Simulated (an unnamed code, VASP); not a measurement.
# TiCoSb: results and run times by method

The system is a crystal of composition TiCoSb. A run at the G₀W₀@PBE level (3 atoms, 4×4×4 k mesh) took 3.1 min in VASP, with 4 MPI ranks on an AMD EPYC 9R45 (Zen 5).

Cell: 3 atoms, space group F-43m, edges of 4.114 Å, angles of 60°, 16.42 Å³ per atom. Single points, computed with VASP 6.6.1. Settings: no spin polarisation.

| Method | Basis | k mesh | Gap (eV) | Pressure (GPa) | Wall time | Hardware | Notes |
| --- | --- | --- | --- | --- | --- | --- | --- |
| PBE | PAW (Co, Sb, Ti_sv), 520 eV | 6×6×6 | 1.09 | 5.7 | 8.0 s | 4 MPI ranks, Intel Xeon 6975P-C (Granite Rapids) | also bands on a path |
| r²SCAN | PAW (Co, Sb, Ti_sv), 520 eV | 8×8×8 | 1.21 | 3.0 | 3.8 min | 2 MPI ranks, AMD EPYC 9R45 (Zen 5) | also bands on a path |
| G₀W₀@PBE | PAW (Co_GW, Sb_d_GW, Ti_sv_GW), 500 eV | 4×4×4 | 1.52 | – | 3.1 min | 4 MPI ranks, AMD EPYC 9R45 (Zen 5) | 206 bands; screening to 150 eV; PRECFOCK = Fast |
| evGW₀@PBE | PAW (Co_GW, Sb_d_GW, Ti_sv_GW), 500 eV | 4×4×4 | 1.59 | – | 10 min | 4 MPI ranks, AMD EPYC 9R45 (Zen 5) | 206 bands; screening to 150 eV; 4 iterations; PRECFOCK = Fast |

No ratio to PBE is drawn for r²SCAN, G₀W₀@PBE or evGW₀@PBE, since the runs differ in hardware and settings. The 1.52 eV of G₀W₀@PBE is a quasiparticle gap; its starting point has 1.09 eV. Of the 10 min for evGW₀@PBE, the GW step itself took 10 min.

Starting cell: 3 atoms, space group F-43m, edges of 4.141 Å, angles of 60°, 16.74 Å³ per atom. Relaxations of cell and atoms, run with the unnamed code. Settings: an 8×8×8 k mesh; no spin polarisation. Each one ran with 1 thread of an Arm Neoverse V1.

| Method | Basis | Relaxed volume (Å³/atom) | Gap (eV) |
| --- | --- | --- | --- |
| PBE | PAW, 420 eV | 17.05 | 1.07 |
| r²SCAN | PAW, 500 eV | 16.71 | 1.20 |

Each step of the G₀W₀@PBE run was launched with `mpirun -np 4 vasp_std > vasp.out`.

Each time is the wall time of a single run on a shared host, where other jobs can slow it. The unnamed code was a development build of December 2026. Gaps are read on the k mesh, which can miss the band edges. Results belong to these settings; their convergence is not shown here.

Refining the calculation:

There is a warning in the output of some of the VASP runs behind these results:

```
Automatic setting of frequency mesh for GW failed. Frequency mesh
properly not suitable for determining QP energies. Consider
increasing number of kpoints.
```

The frequency grid is too coarse. The warning speaks of k-points, but it appears when OMEGAMAX/NOMEGA is more than about half the Kohn–Sham gap, and a denser frequency grid ends it on the same k mesh.

The runs in the next table were repeated with the change shown and all else as before, and then once more to test whether that is enough. The warning no longer appears. No other runs are compared here.

| run | change | quantity | first run | second run | third run |
| --- | --- | --- | --- | --- | --- |
| TiCoSb, PBE, 4×4×4 mesh, NELMGW 4 | NOMEGA 48 → 96, OMEGAMAX default → 30, then NOMEGA 192 | quasiparticle gap (eV) | 1.59 | 1.47 | 1.45 |
| TiCoSb, PBE, 4×4×4 mesh, NELMGW 1 | NOMEGA 48 → 96, OMEGAMAX default → 30, then NOMEGA 192 | quasiparticle gap (eV) | 1.52 | 1.42 | 1.41 |

The first change moves the values by up to 0.12 eV, and the next by up to 0.02 eV, which is a guide to the uncertainty that this setting still leaves. The k mesh, the bands and the response cutoff are unchanged, so this says nothing about their convergence.

All runs used VASP 6.6.1, the later ones in a build with local bug fixes that don't change this comparison. The second runs took 16 min to 57 min each on one core of an Intel Xeon, on a shared host.

The unnamed-code runs were launched with:

```sh
dft run input.yaml --threads 1 --pin off --max-ram 2560MiB --backend cpu --events-out ev --progress --plain --runs-dir out
```
